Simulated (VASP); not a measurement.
# MgSi2N2 (P6/mmm) in VASP: notebook, part 2 of 2

VASP 6.6.1.

### Step 3. Single point, PBE

This run uses another cell than the first one, of 11.75 Å³/atom, 0.934 times its volume.

File INCAR:

```
SYSTEM = MgSi2N2
PREC = Accurate
ENCUT = 600
EDIFF = 1E-6
ISMEAR = 0
SIGMA = 0.1
LREAL = .False.
LASPH = .True.
NELM = 120
ALGO = Normal
ISIF = 2
LWAVE = .False.
LCHARG = .True.
GGA = PE
LELF = .True.
LVHAR = .True.
NBANDS = 22
GGA_COMPAT = .False.
```

File KPOINTS:

```
regular mesh
0
Gamma
  6 6 4
  0 0 0
```

File POSCAR:

```
MgSi2N2
1.0
    4.3112343680      0.0000000000      0.0000000000
   -2.1556171840      3.7336384844      0.0000000000
    0.0000000000      0.0000000000      3.6508700920
Mg Si N
1 2 2
Direct
    0.0000000000      0.0000000000      0.0000000000
    0.3333333333      0.6666666667      0.5000000000
    0.6666666667      0.3333333333      0.5000000000
    0.3333333333      0.6666666667      0.0000000000
    0.6666666667      0.3333333333      0.0000000000
```

Potentials or basis: VASP PAW PBE potentials, release 64 (Mg_sv, Si, N).

On the command line:

```
$ cat potpaw_PBE.64/Mg_sv/POTCAR potpaw_PBE.64/Si/POTCAR potpaw_PBE.64/N/POTCAR > POTCAR
$ mpirun -np 1 vasp_std > vasp.out
```

OUTCAR:

```text
SYSTEM = MgSi2N2
   PREC = Accurate
   ENCUT = 600
   EDIFF = 1E-6
   ISMEAR = 0
   LREAL = .False.
   LASPH = .True.
   NELM = 120
   ISIF = 2
   GGA = PE

 ion  position               nearest neighbor table
   1  0.000  0.000  0.000-
   2  0.333  0.667  0.500-   4 1.83   4 1.83   3 2.49   3 2.49   3 2.49
   3  0.667  0.333  0.500-   5 1.83   5 1.83   2 2.49   2 2.49   2 2.49
   4  0.333  0.667  0.000-   2 1.83   2 1.83
   5  0.667  0.333  0.000-   3 1.83   3 1.83

  LATTYP: Found a hexagonal cell.
 ALAT       =     4.3112343680
 C/A-ratio  =     0.8468270988

  Lattice vectors:

 A1 = (   4.3112343680,   0.0000000000,   0.0000000000)
 A2 = (  -2.1556171840,   3.7336384844,   0.0000000000)
 A3 = (   0.0000000000,   0.0000000000,   3.6508700920)

Analysis of symmetry for initial positions (statically):
=====================================================================
 Subroutine PRICEL returns:
 Original cell was already a primitive cell.

 Routine SETGRP: Setting up the symmetry group for a
 hexagonal supercell.

 Subroutine GETGRP returns: Found 24 space group operations
 (whereof 24 operations were pure point group operations)
 out of a pool of 24 trial point group operations.

The static configuration has the point symmetry D_6h.

Analysis of symmetry for dynamics (positions and initial velocities):
=====================================================================
 Subroutine PRICEL returns:
 Original cell was already a primitive cell.

 Routine SETGRP: Setting up the symmetry group for a
 hexagonal supercell.

 Subroutine GETGRP returns: Found 24 space group operations
 (whereof 24 operations were pure point group operations)
 out of a pool of 24 trial point group operations.

The dynamic configuration has the point symmetry D_6h.

 Subroutine INISYM returns: Found 24 space group operations
[... 117 lines left out ...]
   IMIX   =      4    mixing-type and parameters
     AMIX     =   0.40;   BMIX     =  1.00
     AMIX_MAG =   1.60;   BMIX_MAG =  1.00
  volume/ion in A,a.u.               =      11.75        79.32
  Fermi-wavevector in a.u.,A,eV,Ry     =   1.278647  2.416293 22.244693  1.634939
  Thomas-Fermi vector in A             =   2.411178
   LORBIT       =      0    0 simple, 1 ext, 2 COOP (PROOUT), +10 PAW based schemes
   GGA     = PE    functional components
   LHFCALC =     F    Hartree Fock is set to
   AEXX    =    0.0000 exact exchange contribution
   IVDW    =     0    specifies the selected vdW correction
   LEPSILON=     F    determine dielectric tensor
   LRPA    =     F    only Hartree local field effects (RPA)
 non-spin polarized calculation
 Gauss-broadening in eV      SIGMA  =   0.10
  energy-cutoff  :      600.00
  volume of cell :       58.77
 maximum number of plane-waves:      1991
 NGX is ok and might be reduce to    36
   NGX = 17   NGY = 17   NGZ = 15

 number of electron      28.0000005 magnetization

 Free energy of the ion-electron system (eV)
  ---------------------------------------------------
  ext. energy  EPLUGINS =         0.00000000
  ---------------------------------------------------
  free energy    TOTEN  =       -27.23935931 eV

  energy without entropy =      -27.22393977  energy(sigma->0) =      -27.23164954

 E-fermi :   6.7484     XC(G=0): -11.0278

 val. band max:        6.7236711753   @ k =   0.3333   0.3333   0.0000
 cond. band min:       6.7512917879   @ k =   0.5000   0.0000   0.2500
 fundamental gap:      0.0276206125
 Fermi energy:         6.7484416202

 k-point     1 :       0.0000    0.0000    0.0000
  band No.  band energies     occupation
      1     -68.9167      2.00000
      2     -35.7415      2.00000
      3     -35.6494      2.00000
      4     -35.6494      2.00000
      5      -9.9444      2.00000
      6      -6.5669      2.00000
[... 514 lines left out ...]
     21      15.4605      0.00000
     22      17.0135      0.00000

------------------------ aborting loop because EDIFF is reached ----------------------------------------

  FORCE on cell =-STRESS in cart. coord.  units (eV):
  Direction    XX          YY          ZZ          XY          YZ          ZX
  --------------------------------------------------------------------------------------
  -------------------------------------------------------------------------------------
  Total       -0.0974324     -0.0974324     -0.0616746      0.0000000      0.0000000     -0.0000000
  in kB       -2.6563393     -2.6563393     -1.6814593      0.0000000      0.0000000     -0.0000000
  external PRESSURE =      -2.3313793 kB  Pullay stress =       0.0000000 kB

 VOLUME and BASIS-vectors are now :
 -----------------------------------------------------------------------------
  energy-cutoff  :      600.00
  volume of cell :       58.77
      direct lattice vectors                 reciprocal lattice vectors
     4.311234368  0.000000000  0.000000000     0.231952131  0.133917625  0.000000000
    -2.155617184  3.733638484  0.000000000     0.000000000  0.267835251  0.000000000
     0.000000000  0.000000000  3.650870092     0.000000000  0.000000000  0.273907308

 POSITION                                       TOTAL-FORCE (eV/Angst)
 -----------------------------------------------------------------------------------
      0.00000      0.00000      0.00000        -0.000000      0.000000     -0.000000
     -0.00000      2.48909      1.82544        -0.000000      0.000000     -0.000000
      2.15562      1.24455      1.82544        -0.000000     -0.000000      0.000000
     -0.00000      2.48909      0.00000         0.000000      0.000000     -0.000000
      2.15562      1.24455      0.00000        -0.000000     -0.000000     -0.000000
 -----------------------------------------------------------------------------------
    total drift:                               -0.000000      0.000000      0.000000

  FREE ENERGIE OF THE ION-ELECTRON SYSTEM (eV)
  ---------------------------------------------------
  free  energy   TOTEN  =       -27.2393593126 eV

  energy  without entropy=      -27.2239397678  energy(sigma->0) =      -27.23164954
```

OSZICAR:

```text
N       E                     dE             d eps       ncg     rms          rms(c)
DAV:   1     0.162374455370E+03    0.16237E+03   -0.16479E+04   980   0.142E+03
DAV:   2    -0.214335179179E+02   -0.18381E+03   -0.17708E+03  1170   0.336E+02
DAV:   3    -0.310311668076E+02   -0.95976E+01   -0.93758E+01  1362   0.721E+01
DAV:   4    -0.311852488799E+02   -0.15408E+00   -0.15383E+00  1130   0.886E+00
DAV:   5    -0.311882440318E+02   -0.29952E-02   -0.29949E-02  1304   0.111E+00    0.139E+01
DAV:   6    -0.282953819789E+02    0.28929E+01   -0.37474E+01  1124   0.259E+01    0.865E+00
DAV:   7    -0.273327442204E+02    0.96264E+00   -0.34634E+00  1116   0.102E+01    0.398E+00
DAV:   8    -0.272927714329E+02    0.39973E-01   -0.99629E-01  1132   0.502E+00    0.153E+00
DAV:   9    -0.272386026238E+02    0.54169E-01   -0.19909E-01  1108   0.236E+00    0.355E-01
DAV:  10    -0.272397469632E+02   -0.11443E-02   -0.18696E-02  1142   0.833E-01    0.159E-01
DAV:  11    -0.272393945905E+02    0.35237E-03   -0.22463E-03  1126   0.279E-01    0.737E-02
DAV:  12    -0.272394015516E+02   -0.69610E-05   -0.22682E-04  1106   0.909E-02    0.621E-02
DAV:  13    -0.272393613852E+02    0.40166E-04   -0.94473E-05  1148   0.528E-02    0.149E-02
DAV:  14    -0.272393594397E+02    0.19455E-05   -0.14375E-05  1222   0.214E-02    0.545E-03
DAV:  15    -0.272393593126E+02    0.12701E-06   -0.42937E-07   666   0.475E-03
   1 F= -.27239359E+02 E0= -.27231650E+02  d E =-.154195E-01
```

Wall time 30 s (1 thread of Intel Xeon Platinum 8375C at 2.90GHz (Ice Lake), shared host); peak memory 0.19 GiB.

Results:

```
Free energy            : -27.2394 eV
Pressure               : -0.2 GPa
Band gap on the k mesh : zero (band 14 reaches 9.01 eV, above the bottom of band 15 at 6.38 eV)
```

Caveat: the k points lie up to 0.43 Å⁻¹ apart; the cutoff is under 1.25 times the usual one of these potentials, so pressure, stress and relaxed cells hold a basis-set (Pulay) error.

### Step 4. Relaxation of cell and atoms, PBE

This run uses another cell than the first one, of 12.52 Å³/atom, 0.995 times its volume.

File INCAR:

```
PREC = Accurate ; ENCUT = 600
EDIFF = 1E-6 ; ISMEAR = 0
SIGMA = 0.1 ; LREAL = False
LASPH = True ; NELM = 60
ALGO = Normal ; ISIF = 3
LWAVE = False ; LCHARG = False
GGA = PE ; IBRION = 2
NSW = 100 ; EDIFFG = -0.01
```

File KPOINTS:

```
regular mesh
0
Gamma
  12 12 12
```

POSCAR: that of step 3 with these lines changed.

```diff
@@ -2,5 +2,5 @@
 1.0
-    4.3112343680      0.0000000000      0.0000000000
-   -2.1556171840      3.7336384844      0.0000000000
-    0.0000000000      0.0000000000      3.6508700920
+    4.5939553246      0.0000000000      0.0000000000
+   -2.2969776623      3.9784820149      0.0000000000
+    0.0000000000      0.0000000000      3.4243822813
 Mg Si N
```

Potentials or basis: VASP PAW PBE potentials, release 64 (Mg, Si, N).

On the command line:

```
$ cat potpaw_PBE.64/Mg/POTCAR potpaw_PBE.64/Si/POTCAR potpaw_PBE.64/N/POTCAR > POTCAR
$ mpirun -np 1 vasp_std > vasp.out
```

Wall time 1.8 min (1 thread of Intel Xeon Platinum 8559C (Emerald Rapids), shared host); peak memory 0.33 GiB.

It converged, with:

```
Free energy                            : -27.4005 eV
Relaxed volume                         : 12.53 Å³/atom
Relaxed cell                           : a = 4.595 Å, b = 4.595 Å, c = 3.426 Å, α = 90.00°, β = 90.00°, γ = 120.00°
Space group after relaxing (to 0.05 Å) : P6/mmm (No. 191)
Energy gained by relaxing              : 0.0 meV/atom
Ionic steps                            : 3
Pressure after relaxing                : 0.0 GPa
Band gap on the k mesh                 : zero (band 10 reaches 8.31 eV, above the bottom of band 11 at 5.71 eV)
```

Final structure:
```
CELL_PARAMETERS angstrom
4.59472 0.00000 0.00000
-2.29736 3.97915 0.00000
0.00000 0.00000 3.42620
ATOMIC_POSITIONS crystal
Mg 0.00000 0.00000 0.00000
Si 0.33333 0.66667 0.50000
Si 0.66667 0.33333 0.50000
N 0.33333 0.66667 0.00000
N 0.66667 0.33333 0.00000
```

Levels at points of the mesh, in eV from the Fermi level:
```
           k point  band 6  band 7  band 8  band 9  band 10  band 11  band 12  band 13  band 14
(0.00, 0.00, 0.00)   -5.30   -5.07   -3.00   -3.00     1.47     3.23     3.23     3.37     4.16
(0.50, 0.00, 0.00)   -5.83   -4.16   -1.18   -0.96    -0.62     0.68     2.60     5.58     6.77
(0.00, 0.00, 0.50)   -3.80   -1.63   -1.63   -1.47    -1.47    -0.40     1.32     1.32     2.58
(0.50, 0.00, 0.50)   -4.12   -2.81   -2.56   -1.48    -0.57     0.38     3.30     4.54     5.81
```

### Step 5. Relaxation of cell and atoms, PBE

This run uses another cell than the first one, of 11.75 Å³/atom, 0.934 times its volume.

File INCAR:

```
ALGO     = Normal         # electronic algorithm
EDIFF    = 1E-7           # SCF threshold, eV
EDIFFG   = -0.04          # ionic threshold
ENCUT    = 600            # plane-wave cutoff, eV
GGA      = PE             # functional
GGA_COMPAT= False        
IBRION   = 2              # ionic algorithm
ISIF     = 3              # what is computed and relaxed
ISMEAR   = 0              # smearing method
LASPH    = True           # aspherical terms in the spheres
LCHARG   = False          # write CHGCAR
LREAL    = False          # projectors in reciprocal space
LWAVE    = False          # write WAVECAR
NELM     = 120            # most SCF steps
NELMIN   = 4            
NSW      = 90             # ionic steps
PREC     = Accurate       # precision mode
SIGMA    = 0.1            # smearing width, eV
```

File KPOINTS:

```
k-points
0
Gamma
  6 6 6
```

POSCAR: that of step 4 with these lines changed.

```diff
@@ -2,5 +2,5 @@
 1.0
-    4.5939553246      0.0000000000      0.0000000000
-   -2.2969776623      3.9784820149      0.0000000000
-    0.0000000000      0.0000000000      3.4243822813
+    4.3112343680      0.0000000000      0.0000000000
+   -2.1556171840      3.7336384844      0.0000000000
+    0.0000000000      0.0000000000      3.6508700920
 Mg Si N
```

Potentials or basis: VASP PAW PBE potentials, release 64 (Mg_sv, Si, N).

On the command line:

```
$ cat potpaw_PBE.64/Mg_sv/POTCAR potpaw_PBE.64/Si/POTCAR potpaw_PBE.64/N/POTCAR > POTCAR
$ mpirun -np 1 vasp_std > vasp.out
```

Wall time 4.3 min (1 thread of Intel Xeon Platinum 8559C (Emerald Rapids), shared host); peak memory 0.21 GiB.

It converged, with:

```
Free energy                            : -27.4629 eV
Relaxed volume                         : 12.48 Å³/atom
Relaxed cell                           : a = 4.586 Å, b = 4.586 Å, c = 3.426 Å, α = 90.00°, β = 90.00°, γ = 120.00°
Space group after relaxing (to 0.05 Å) : P6/mmm (No. 191)
Energy gained by relaxing              : 40.8 meV/atom
Ionic steps                            : 21
Pressure after relaxing                : -0.2 GPa
Band gap on the k mesh                 : zero (band 14 reaches 8.25 eV, above the bottom of band 15 at 5.84 eV)
```

Stress tensor (GPa, compression positive):
```
-0.07  0.00  0.00
 0.00 -0.07  0.00
 0.00  0.00 -0.41
```

Step by step:
| step | energy change (eV) | largest force (eV/Å) | pressure (GPa) | volume (Å³) |
| --- | --- | --- | --- | --- |
| 1 | 0.0000 | 0.0000 | -0.37 | 58.77 |
| 2 | -0.0184 | 0.0000 | 1.05 | 58.53 |
| 3 | -0.0569 | 0.0000 | 6.49 | 57.75 |
| 4 | 0.6329 | 0.0000 | 29.07 | 55.90 |
| 5 | -0.0588 | 0.0000 | 6.94 | 57.69 |
| 6 | 0.0510 | 0.0000 | 16.09 | 56.84 |
| 7 | -0.0608 | 0.0000 | 7.55 | 57.62 |
| 8 | -0.0501 | 0.0000 | 10.96 | 57.28 |
| 9 | -0.0619 | 0.0000 | 8.25 | 57.54 |
| 10 | -0.0649 | 0.0000 | 8.42 | 57.56 |
| 11 | -0.0721 | 0.0000 | 8.98 | 57.62 |
| 12 | -0.0747 | 0.0000 | 10.30 | 57.73 |
| 13 | -0.0758 | 0.0000 | 9.82 | 57.70 |
| 14 | -0.0842 | 0.0000 | 9.49 | 57.85 |
| 15 | -0.1076 | 0.0000 | 8.53 | 58.30 |
| 16 | -0.1459 | 0.0000 | 6.69 | 59.20 |
| 17 | -0.1900 | 0.0000 | 3.38 | 61.04 |
| 18 | -0.1618 | 0.0000 | -2.16 | 64.80 |
| 19 | -0.1968 | 0.0000 | 1.47 | 62.23 |
| 20 | -0.2012 | 0.0000 | 0.87 | 62.29 |
| 21 | -0.2040 | 0.0000 | -0.18 | 62.40 |

Final structure:
```
Mg Si N
1.0
     4.58613    0.00000    0.00000
    -2.29306    3.97170    0.00000
     0.00000    0.00000    3.42576
Mg Si N
1 2 2
Direct
  0.00000 0.00000 0.00000
  0.33333 0.66667 0.50000
  0.66667 0.33333 0.50000
  0.33333 0.66667 0.00000
  0.66667 0.33333 0.00000
```

Levels at points of the mesh, in eV from the Fermi level:
```tsv
k point	band 10	band 11	band 12	band 13	band 14	band 15	band 16	band 17	band 18
(0.00, 0.00, 0.00)	-5.31	-5.08	-2.99	-2.99	1.54	3.23	3.23	3.41	4.18
(0.50, 0.00, 0.00)	-5.84	-4.16	-1.17	-0.95	-0.61	0.71	2.60	5.62	6.78
(0.00, 0.00, 0.50)	-3.81	-1.62	-1.62	-1.47	-1.47	-0.39	1.33	1.33	2.67
(0.50, 0.00, 0.50)	-4.11	-2.80	-2.56	-1.48	-0.56	0.38	3.32	4.63	5.85
```

Caveat: the cutoff is under 1.25 times the usual one of these potentials, so pressure, stress and relaxed cells hold a basis-set (Pulay) error.

### Step 6. Overview

| task | potentials or basis | cell | k mesh | cutoff (eV) | second run | gap on the mesh (eV) | pressure (GPa) | relaxed volume (Å³/atom) |
| --- | --- | --- | --- | --- | --- | --- | --- | --- |
| single point | VASP PAW PBE potentials, release 64 (Mg, Si, N) | a = 4.604, b = 4.604, c = 3.426 Å, angles 90.0, 90.0, 120.0°, 5 atoms | 12 × 12 × 12 | 520 | - | none | -0.2 | - |
| single point | VASP PAW PBE potentials, release 64 (Mg_sv, Si, N) | a = 4.311, b = 4.311, c = 3.651 Å, angles 90.0, 90.0, 120.0°, 5 atoms | 6 × 6 × 4 | 600 | valence_matched | none | -0.2 | - |
| relaxation of cell and atoms | VASP PAW PBE potentials, release 64 (Mg, Si, N) | relaxed from a = 4.594, b = 4.594, c = 3.424 Å, angles 90.0, 90.0, 120.0°, 5 atoms | 12 × 12 × 12 | 600 | - | none | 0.0 | 12.53 |
| relaxation of cell and atoms | VASP PAW PBE potentials, release 64 (Mg_sv, Si, N) | relaxed from a = 4.311, b = 4.311, c = 3.651 Å, angles 90.0, 90.0, 120.0°, 5 atoms | 6 × 6 × 6 | 600 | valence_matched | none | -0.2 | 12.48 |

Alike in all rows: level PBE; no spin polarisation; smearing gaussian 0.1 eV.

Caveats: some runs use coarse meshes; the cutoff is under 1.25 times the usual one of these potentials, so pressure, stress and relaxed cells hold a basis-set (Pulay) error (some runs).

Total energies depend on the potentials used, so only differences within one code and one set of settings carry meaning.

The «fundamental gap» in VASP's log is the distance between the sampled levels on either side of the Fermi energy, which even a metal has on a finite mesh.

Follow-up:

There is a fault in the input of some of the VASP runs behind these results. With these potentials the plane-wave cutoff is too low for an accurate stress. An incomplete basis shows most in the stress, where it acts as a false pressure (Pulay stress), and so also in a relaxed cell. The usual choice for stresses is about 1.3 times the largest ENMAX.

Each run in the table below was done again with the change shown and all else as before. No other runs are compared here.

| run | change | quantity | first run | second run |
| --- | --- | --- | --- | --- |
| MgSi2N2, PBE, 6×6×4 mesh, Mg_sv | ENCUT 600 → 650 | pressure (GPa) | -0.23 | -0.35 |
| MgSi2N2, PBE, 6×6×6 mesh, Mg_sv | ENCUT 600 → 650 | relaxed length of the third cell vector (Å) | 3.426 | 3.424 |

The changes in the table are small in absolute terms, which could only be known by checking.

All runs used VASP 6.6.1, the later ones in a build with local bug fixes that don't change this comparison. The second runs took 18 s to 200 s each on one core of an Intel Xeon, on a shared host.
